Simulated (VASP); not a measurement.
# TiO2 (Rutile): GW quasiparticle gap, part 2 of 4

How does the gap of TiO2 (Rutile) change from the starting functional to GW? The cell is of the rutile type, one of the forms listed for this formula. The start is a cell from a database of measured crystal structures.

VASP 6.6.1, plane waves and PAW; the level of theory is named at each step.

Still holding for the runs below: This run has no spin polarisation, although Ti can carry a moment.

So far, gap on the k-mesh (eV): step 2 (empty bands) 1.88.

## (3) G0W0, ENCUTGW 70, bands in the sums 88

This step: G0W0 on PBE, no spin polarisation; plane waves and PAW (Ti_sv_GW, O_GW) (VASP 6.6.1).

One pass of GW corrects the levels to first order, with G and W from the starting orbitals.

Contents of INCAR:

```
SYSTEM = TiO2
PREC = Accurate
ENCUT = 440
ISMEAR = 0
SIGMA = 0.01
LREAL = .FALSE.
GGA = PE
NBANDS = 88
LASPH = .TRUE.
ALGO = EVGW0
NELMGW = 1
ENCUTGW = 70
NOMEGA = 64
PRECFOCK = Fast
NBANDSGW = 32
LWAVE = .FALSE.
LCHARG = .FALSE.
```

Contents of POSCAR:

```
TiO2
1.0
    4.5922000000      0.0000000000      0.0000000000
    0.0000000000      4.5922000000      0.0000000000
    0.0000000000      0.0000000000      2.9574000000
Ti O
2 4
Direct
    0.5000000000      0.5000000000      0.5000000000
    0.0000000000      0.0000000000      0.0000000000
    0.8049600000      0.1950400000      0.5000000000
    0.6950400000      0.6950400000      0.0000000000
    0.1950400000      0.8049600000      0.5000000000
    0.3049600000      0.3049600000      0.0000000000
```

Contents of KPOINTS:

```
Automatic mesh
0
Gamma
4 4 4
0 0 0
```

PAW data sets: Ti_sv_GW and O_GW (PBE family, release 64).

Launch:

```console
$ mpirun -np 8 vasp_std
```

The program printed:

```text
[banner, memory and clock lines left out]
running    8 mpi-ranks, on    1 nodes
 distrk:  each k-point on    8 cores,    1 groups
 distr:  one band on    1 cores,    8 groups

 POSCAR found type information on POSCAR TiO
 POSCAR found :  2 types and       6 ions
 [... a notice as in an earlier step ...]

|                                                                             |
|           W    W    AA    RRRRR   N    N  II  N    N   GGGG   !!!           |
|           W    W   A  A   R    R  NN   N  II  NN   N  G    G  !!!           |
|           W    W  A    A  R    R  N N  N  II  N N  N  G       !!!           |
|           W WW W  AAAAAA  RRRRR   N  N N  II  N  N N  G  GGG   !            |
|           WW  WW  A    A  R   R   N   NN  II  N   NN  G    G                |
|           W    W  A    A  R    R  N    N  II  N    N   GGGG   !!!           |
|                                                                             |
|     The default for ENCUTGWSOFT is different in this version of VASP.       |
|     please manually set ENCUTGWSOFT =70 in the INCAR file.                  |
|                                                                             |

 LDA part: xc-table for (Slater+PW92), standard interpolation
 found WAVECAR, reading the header
 POSCAR, INCAR and KPOINTS ok, starting setup
 FFT: planning ... GRIDC
 FFT: planning ... GRID_SOFT
 FFT: planning ... GRID
 reading WAVECAR
 the WAVECAR file was read successfully
 initial charge from wavefunction
 available memory per node:     94.16 GB, setting MAXMEM to     96423

 The Fermi energy was updated, please check that it is located mid-gap
 values below the HOMO (VB) or above the LUMO (CB) will cause erroneous energies
 E-fermi :   5.7821

 calculate exact exchange contribution
 the WAVEDER file was read successfully
energies w=
    0.000    0.000    0.846    0.000    1.691    0.000    2.531    0.000
    3.366    0.000    4.194    0.000    5.013    0.000    5.823    0.000
    6.623    0.000    7.411    0.000    8.189    0.000    8.956    0.000
    9.712    0.000   10.458    0.000   11.194    0.000   11.922    0.000
   12.643    0.000   13.357    0.000   14.066    0.000   14.771    0.000
   15.474    0.000   16.175    0.000   16.878    0.000   17.582    0.000
   18.291    0.000   19.006    0.000   19.729    0.000   20.462    0.000
   21.208    0.000   21.968    0.000   22.746    0.000   23.545    0.000
   24.367    0.000   25.218    0.000   26.100    0.000   27.019    0.000
   27.977    0.000   28.984    0.000   30.044    0.000   31.166    0.000
   32.358    0.000   33.631    0.000   34.996    0.000   36.470    0.000
   38.068    0.000   39.811    0.000   41.726    0.000   43.843    0.000
   46.201    0.000   48.849    0.000   51.848    0.000   55.278    0.000
   59.244    0.000   63.888    0.000   69.403    0.000   76.061    0.000
   84.260    0.000   94.600    0.000  108.038    0.000  126.192    0.000
  152.032    0.000  191.675    0.000  260.045    0.000  405.646    0.000
 responsefunction array rank=      88
 LDA part: xc-table for (Slater+PW92), standard interpolation

 min. memory requirement per mpi rank    138.9 MB, per node   1111.2 MB

 allocating   8 responsefunctions rank=    88
 shmem allocating  64 responsefunctions rank=    88
 response function shared by NCSHMEM nodes    1
 Doing            8  frequencies on each core in blocks of           64
NQ=   1    0.0000    0.0000    0.0000,
|.........|.........|.........|.........|.........|.........|.........|.........
 performed        297000 updates of chi_q(r,r)
[... 5 lines left out ...]
NQ=   3    0.5000    0.0000    0.0000,
|.........|.........|.........|.........|.........|.........|.........|.........
 performed       1151000 updates of chi_q(r,r)
 total number of BLAS operations         57.43 Gflops
NQ=   4    0.2500    0.2500    0.0000,
|.........|.........|.........|.........|.........|.........|.........|.........
 performed       1550000 updates of chi_q(r,r)
 total number of BLAS operations         75.88 Gflops
NQ=   5    0.5000    0.2500    0.0000,
|.........|.........|.........|.........|.........|.........|.........|.........
 performed       2039000 updates of chi_q(r,r)
 total number of BLAS operations        100.94 Gflops
NQ=   6    0.5000    0.5000    0.0000,
|.........|.........|.........|.........|.........|.........|.........|.........
 performed       2336000 updates of chi_q(r,r)
 total number of BLAS operations        116.20 Gflops
NQ=   7    0.0000    0.0000    0.2500,
|.........|.........|.........|.........|.........|.........|.........|.........
 performed       2712000 updates of chi_q(r,r)
 total number of BLAS operations        137.47 Gflops
NQ=   8    0.2500    0.0000    0.2500,
|.........|.........|.........|.........|.........|.........|.........|.........
 performed       3269000 updates of chi_q(r,r)
 total number of BLAS operations        167.44 Gflops
NQ=   9    0.5000    0.0000    0.2500,
|.........|.........|.........|.........|.........|.........|.........|.........
 performed       3758000 updates of chi_q(r,r)
 total number of BLAS operations        192.50 Gflops
NQ=  10    0.2500    0.2500    0.2500,
|.........|.........|.........|.........|.........|.........|.........|.........
 performed       4270000 updates of chi_q(r,r)
 total number of BLAS operations        222.09 Gflops
NQ=  11    0.5000    0.2500    0.2500,
|.........|.........|.........|.........|.........|.........|.........|.........
 performed       4827000 updates of chi_q(r,r)
 total number of BLAS operations        253.54 Gflops
NQ=  12    0.5000    0.5000    0.2500,
|.........|.........|.........|.........|.........|.........|.........|.........
 performed       5203000 updates of chi_q(r,r)
 total number of BLAS operations        270.95 Gflops
NQ=  13    0.0000    0.0000    0.5000,
|.........|.........|.........|.........|.........|.........|.........|.........
 performed       5500000 updates of chi_q(r,r)
 total number of BLAS operations        287.77 Gflops
NQ=  14    0.2500    0.0000    0.5000,
|.........|.........|.........|.........|.........|.........|.........|.........
 performed       5989000 updates of chi_q(r,r)
 total number of BLAS operations        318.09 Gflops
NQ=  15    0.5000    0.0000    0.5000,
|.........|.........|.........|.........|.........|.........|.........|.........
 performed       6354000 updates of chi_q(r,r)
 total number of BLAS operations        338.73 Gflops
NQ=  16    0.2500    0.2500    0.5000,
|.........|.........|.........|.........|.........|.........|.........|.........
 performed       6753000 updates of chi_q(r,r)
 total number of BLAS operations        362.36 Gflops
NQ=  17    0.5000    0.2500    0.5000,
|.........|.........|.........|.........|.........|.........|.........|.........
 performed       7242000 updates of chi_q(r,r)
 total number of BLAS operations        389.99 Gflops
NQ=  18    0.5000    0.5000    0.5000,
|.........|.........|.........|.........|.........|.........|.........|.........
 performed       7539000 updates of chi_q(r,r)
 total number of BLAS operations        408.45 Gflops
 resolving degeneracies of screened two electron integrals

 calculate QP shifts <psi_nk| G(iteration)W_0 |psi_nk>: iteration 1
 entering main loop
```

The job ended after 3.1 min (8 MPI ranks of Intel Xeon Platinum 8375C at 2.90GHz (Ice Lake), shared host; peak memory 1.5 GiB).

Parts of OUTCAR (step 3):

```text
 Found     18 irreducible k-points:

   k-points           NKPTS =     18   k-points in BZ     NKDIM =     64   number of bands    NBANDS=     88

   NELECT =      48.0000    total number of electrons

 E-fermi :   5.7821

 QP shifts <psi_nk| G(iteration)W_0 |psi_nk>: iteration 1
 for sc-GW calculations column KS-energies equals QP-energies in previous step
 and V_xc(KS)=  KS-energies - (<T + V_ion + V_H > + <T+V_H+V_ion>^1  + <V_x>^1)
 k-point   1 :       0.0000    0.0000    0.0000
  band No.  KS-energies  QP-energies   sigma(KS)   V_xc(KS)     V^pw_x(r,r')   Z            occupation Imag(sigma)
    ...
     21       4.1372       4.2110     -20.4223     -20.5236     -25.3393       0.7274       2.0000       0.2806
     22       4.3940       4.5601     -20.1651     -20.3937     -24.9803       0.7264       2.0000       0.2771
     23       4.3940       4.5601     -20.1651     -20.3937     -24.9803       0.7264       2.0000       0.2771
     24       4.8420       4.9986     -19.9379     -20.1569     -24.8998       0.7153       2.0000       0.2926
     25       6.7222       8.6275     -16.9432     -19.5936     -11.2112       0.7189       0.0000      -0.3137
     26       7.0306       8.8119     -16.7962     -19.2732     -11.2766       0.7191       0.0000      -0.3113
     27       7.2580       9.1158     -17.2699     -19.9102     -11.3917       0.7036       0.0000      -0.3408
     28       7.3492       9.2838     -17.4968     -20.2413     -11.4264       0.7049       0.0000      -0.3486
    ...

 k-point   2 :       0.2500    0.0000    0.0000
  band No.  KS-energies  QP-energies   sigma(KS)   V_xc(KS)     V^pw_x(r,r')   Z            occupation Imag(sigma)
    ...
     21       3.4081       3.4987     -19.2059     -19.3321     -23.8703       0.7173       2.0000       0.3176
     22       3.7779       3.8625     -20.0438     -20.1603     -24.7771       0.7256       2.0000       0.2859
     23       4.0197       4.1511     -19.6136     -19.7972     -24.4398       0.7156       2.0000       0.3051
     24       4.6079       4.7202     -19.7385     -19.8955     -24.7638       0.7149       2.0000       0.3031
     25       7.0209       8.8790     -17.1717     -19.7785     -11.5421       0.7128       0.0000      -0.3239
     26       7.3540       9.1084     -17.0569     -19.5362     -11.4749       0.7076       0.0000      -0.3382
     27       7.5749       9.4880     -17.7212     -20.4561     -11.6418       0.6995       0.0000      -0.3648
     28       7.6446       9.5406     -17.8642     -20.5819     -11.8802       0.6976       0.0000      -0.3657
    ...

 k-point   3 :       0.5000    0.0000    0.0000
  band No.  KS-energies  QP-energies   sigma(KS)   V_xc(KS)     V^pw_x(r,r')   Z            occupation Imag(sigma)
    ...
     21       3.1989       3.2292     -19.6278     -19.6700     -24.4328       0.7183       2.0000       0.3148
     22       3.1989       3.2292     -19.6278     -19.6700     -24.4328       0.7183       2.0000       0.3148
     23       4.0943       4.1447     -19.3407     -19.4116     -24.4106       0.7100       2.0000       0.3264
     24       4.0943       4.1447     -19.3407     -19.4116     -24.4106       0.7100       2.0000       0.3264
     25       7.3985       9.2095     -17.2849     -19.8550     -11.5769       0.7046       0.0000      -0.3499
     26       7.3985       9.2095     -17.2849     -19.8550     -11.5769       0.7046       0.0000      -0.3499
     27       7.8704       9.7561     -18.0557     -20.7822     -11.9584       0.6916       0.0000      -0.3911
     28       7.8704       9.7561     -18.0557     -20.7822     -11.9584       0.6916       0.0000      -0.3911
    ...

[... 8 parts as in an earlier step ...]

[... 5 further parts left out ...]
```

This step gave:

```yaml
quasiparticle_gap_on_the_mesh: 3.549 eV
smallest_direct_quasiparticle_gap_on_the_mesh: 3.629 eV
gap_of_the_starting_orbitals_on_the_mesh: 1.880 eV
```

GW takes the gap from 1.880 to 3.549 eV. The value holds for 88 bands, ENCUTGW = 70 eV and this mesh, and isn't shown to be converged in them.

## (4) Empty bands

This step: PBE, no spin polarisation; plane waves and PAW (Ti_sv_GW, O_GW) (VASP 6.6.1).

The empty bands are made again, for the run that follows.

Contents of INCAR:

```
SYSTEM = TiO2
PREC = Accurate
ENCUT = 440
ISMEAR = 0
SIGMA = 0.01
LREAL = .FALSE.
GGA = PE
NBANDS = 112
LASPH = .TRUE.
ALGO = Exact
NELM = 1
LWAVE = .TRUE.
LCHARG = .FALSE.
LOPTICS = .TRUE.
NEDOS = 1000
CSHIFT = 0.1
```

POSCAR is that of step 3.

KPOINTS is that of step 3.

Launch:

```console
$ mpirun -np 8 vasp_std
```

The program printed:

```text
[banner, memory and clock lines left out]
running    8 mpi-ranks, on    1 nodes
[...]
[... a notice as in an earlier step ...]

 LDA part: xc-table for (Slater+PW92), standard interpolation
 found WAVECAR, reading the header
  number of bands has changed, file:    30 present:   112
  trying to continue reading WAVECAR, but it might fail
 POSCAR, INCAR and KPOINTS ok, starting setup
[...]
reading WAVECAR
 random initialization beyond band           30
 the WAVECAR file was read successfully
 initial charge from wavefunction
 entering main loop
       N       E                     dE             d eps       ncg     rms          rms(c)
[... 1 cycle as in an earlier step ...]
   1 F= -.58207583E+02 E0= -.58207583E+02  d E =-.278086E-16
 writing wavefunctions
 optical routines
 imaginary and real dielectric function
 recalculating local potential from charge density
 direction            1
 direction            2
 direction            3
```

Wall time 25 s (8 MPI ranks); peak memory 1.9 GiB; 3.2 min of CPU time.

OUTCAR, selected parts (step 4):

```text
  Total        0.5018788      0.5018788      0.3815841      0.0000000      0.0000000      0.0000000
  in kB       12.8931125     12.8931125      9.8027798      0.0000000      0.0000000      0.0000000
  external PRESSURE =      11.8630016 kB  Pullay stress =       0.0000000 kB

 POSITION                                       TOTAL-FORCE (eV/Angst)
 -----------------------------------------------------------------------------------
      2.29610      2.29610      1.47870         0.000000     -0.000000     -0.000000
      0.00000      0.00000      0.00000         0.000000     -0.000000     -0.000000
      3.69654      0.89566      1.47870        -0.071695      0.071695     -0.000000
      3.19176      3.19176      0.00000         0.071695      0.071695     -0.000000
      0.89566      3.69654      1.47870         0.071695     -0.071695      0.000000
      1.40044      1.40044      0.00000        -0.071695     -0.071695      0.000000
 -----------------------------------------------------------------------------------
    total drift:                                0.000000     -0.000000     -0.000000

[... 3 parts as in an earlier step ...]

[... 2 further parts left out ...]
[key lines of the parts left out:]
E-fermi :   4.8957
```

WAVECAR now holds 112 bands for 48 electrons.

## (5) G0W0, ENCUTGW 85, bands in the sums 112

This step: G0W0 on PBE, no spin polarisation; plane waves and PAW (Ti_sv_GW, O_GW) (VASP 6.6.1).

ENCUTGW rises to 85 eV and the bands with it, to about the number of plane waves under that cutoff.

Contents of INCAR:

```
SYSTEM = TiO2
PREC = Accurate
ENCUT = 440
ISMEAR = 0
SIGMA = 0.01
LREAL = .FALSE.
GGA = PE
NBANDS = 112
LASPH = .TRUE.
ALGO = EVGW0
NELMGW = 1
ENCUTGW = 85
NOMEGA = 64
PRECFOCK = Fast
NBANDSGW = 32
LWAVE = .FALSE.
LCHARG = .FALSE.
```

POSCAR is that of step 4.

KPOINTS is that of step 4.

Launch:

```console
$ mpirun -np 8 vasp_std
```

The program printed:

```text
[banner, memory and clock lines left out]
running    8 mpi-ranks, on    1 nodes
[...]
[... a notice as in an earlier step ...]

|                                                                             |
|           W    W    AA    RRRRR   N    N  II  N    N   GGGG   !!!           |
|           W    W   A  A   R    R  NN   N  II  NN   N  G    G  !!!           |
|           W    W  A    A  R    R  N N  N  II  N N  N  G       !!!           |
|           W WW W  AAAAAA  RRRRR   N  N N  II  N  N N  G  GGG   !            |
|           WW  WW  A    A  R   R   N   NN  II  N   NN  G    G                |
|           W    W  A    A  R    R  N    N  II  N    N   GGGG   !!!           |
|                                                                             |
|     The default for ENCUTGWSOFT is different in this version of VASP.       |
|     please manually set ENCUTGWSOFT =85 in the INCAR file.                  |
|                                                                             |

[...]
total number of BLAS operations        712.45 Gflops
NQ=  14    0.2500    0.0000    0.5000,
|.........|.........|.........|.........|.........|.........|.........|.........
 performed       7909000 updates of chi_q(r,r)
 total number of BLAS operations        776.98 Gflops
NQ=  15    0.5000    0.0000    0.5000,
|.........|.........|.........|.........|.........|.........|.........|.........
 performed       8394000 updates of chi_q(r,r)
 total number of BLAS operations        832.89 Gflops
NQ=  16    0.2500    0.2500    0.5000,
|.........|.........|.........|.........|.........|.........|.........|.........
 performed       8922000 updates of chi_q(r,r)
 total number of BLAS operations        887.83 Gflops
NQ=  17    0.5000    0.2500    0.5000,
|.........|.........|.........|.........|.........|.........|.........|.........
 performed       9565000 updates of chi_q(r,r)
 total number of BLAS operations        952.36 Gflops
NQ=  18    0.5000    0.5000    0.5000,
|.........|.........|.........|.........|.........|.........|.........|.........
 performed       9964000 updates of chi_q(r,r)
 total number of BLAS operations        981.81 Gflops
 resolving degeneracies of screened two electron integrals

 calculate QP shifts <psi_nk| G(iteration)W_0 |psi_nk>: iteration 1
 entering main loop
[key lines of the parts left out:]
E-fermi :   5.7821
```

Run time: 3.9 min. Hardware: 8 MPI ranks; peak memory 1.6 GiB.

OUTCAR, selected parts (step 5):

```text
 QP shifts <psi_nk| G(iteration)W_0 |psi_nk>: iteration 1
 for sc-GW calculations column KS-energies equals QP-energies in previous step
 and V_xc(KS)=  KS-energies - (<T + V_ion + V_H > + <T+V_H+V_ion>^1  + <V_x>^1)
 k-point   1 :       0.0000    0.0000    0.0000
  band No.  KS-energies  QP-energies   sigma(KS)   V_xc(KS)     V^pw_x(r,r')   Z            occupation Imag(sigma)
    ...
     21       4.1372       4.1533     -20.5014     -20.5236     -25.3393       0.7259       2.0000       0.2756
     22       4.3940       4.4996     -20.2478     -20.3937     -24.9803       0.7242       2.0000       0.2737
     23       4.3940       4.4996     -20.2478     -20.3937     -24.9803       0.7242       2.0000       0.2737
     24       4.8420       4.9409     -20.0182     -20.1569     -24.8998       0.7128       2.0000       0.2897
     25       6.7222       8.4602     -17.1710     -19.5936     -11.2112       0.7174       0.0000      -0.3149
     26       7.0306       8.6672     -16.9933     -19.2732     -11.2766       0.7178       0.0000      -0.3127
     27       7.2580       8.9553     -17.4876     -19.9102     -11.3917       0.7006       0.0000      -0.3425
     28       7.3492       9.1140     -17.7301     -20.2413     -11.4264       0.7027       0.0000      -0.3491
    ...

[... 1 part as in an earlier step ...]

[... 2 further parts left out ...]
[key lines of the parts left out:]
E-fermi :   5.7821
```

The gap is now 3.449 eV, -100 meV against the GW run before.

## Going back to the frequency grid

One setting of the run of step 5 needs a second look, although the log doesn't warn of it: the frequency grid. The input set NOMEGA = 64 and nothing else about the grid, which reaches 405 eV with a spacing of 0.75 eV near 10 eV. Unless CSHIFT is set, fewer frequencies also mean a wider broadening of the response, and a wide broadening shifts the quasiparticle levels.

The rerun takes more frequencies, sets the end of the grid's dense part (OMEGAMAX), and fixes CSHIFT so that grid and broadening can be tested one at a time. After a fresh ground state and empty bands, the GW step runs with these changes:

```diff
-NOMEGA = 64
+NOMEGA = 384
+MAXMEM = 1400
+OMEGAMAX = 30
+CSHIFT = 0.2
```

MAXMEM only caps each rank's memory. One finer run alone wouldn't show convergence, so it is part of a series:

| run | NOMEGA | OMEGAMAX (eV) | CSHIFT (eV) | spacing near 10 eV (eV) | gap (eV) | wall time |
| --- | --- | --- | --- | --- | --- | --- |
| first run | 64 | default | default | 0.75 | 3.449 | 3.9 min |
| the same again | 64 | default | default | 0.75 | 3.449 | 3.3 min |
| test | 192 | 30 | 0.4 | 0.31 | 3.337 | 3.5 min |
| test | 192 | 30 | 0.2 | 0.31 | 3.310 | 3.2 min |
| rerun | 384 | 30 | 0.2 | 0.15 | 3.318 | 3.3 min |

Doubling the grid from 192 to 384 points moves the gap by 8 meV. Halving the broadening from 0.4 to 0.2 eV moves it by 26 meV. The rerun is thus converged in the frequency integration to about 0.03 eV. Differences are taken before rounding. The first run was on 8 MPI ranks of Intel Xeon Platinum 8375C at 2.90GHz (Ice Lake), shared host. The new runs used another build of VASP 6.6.1, on 8 MPI ranks of AMD EPYC (Zen 3) in a virtual machine, shared host.

Each of these GW runs was repeated in this way:

| run | first gap (eV) | rerun (eV) | change (eV) | direct gap (eV) | NOMEGA | last doubling (eV) | wall time, on various hosts |
| --- | --- | --- | --- | --- | --- | --- | --- |
| G0W0 on PBE, 88 bands, ENCUTGW 70 eV (step 3) | 3.549 | 3.419 | -0.129 | 3.629 → 3.493 | 64 → 384 | +0.005 | 3.1 min (8 ranks) → 3.3 min (8 ranks) |
| G0W0 on PBE, 112 bands, ENCUTGW 85 eV (step 5) | 3.449 | 3.318 | -0.130 | 3.519 → 3.389 | 64 → 384 | +0.008 | 3.9 min (8 ranks) → 3.3 min (8 ranks) |

The coarse grids put every gap about 0.13 eV too high. The reruns' values replace them. Differences between these gaps change by up to 0.001 eV. Anything else that rests on VASP's first quasiparticle levels still carries the first grid's error. Convergence in the bands, the response cutoff and the k mesh is a separate matter, which this test doesn't settle.

(Continued in part 3 of 4.)

[Lines on the potential files, build, host, timing and source positions are cut from VASP's logs without a mark.]

[Logs are printed without paths, hosts, clocks, repeated set-up lines and the standing remarks that a program may print on its own settings, such as how far it seeks lower states.]

[Hosts, paths, dates, database ids (printed as entryN), source tags and the programs' standing remarks are cut or masked in the printed files.]

[Pressures printed for these runs are not shown converged in the cutoff: they can be off by several GPa and have the wrong sign.]
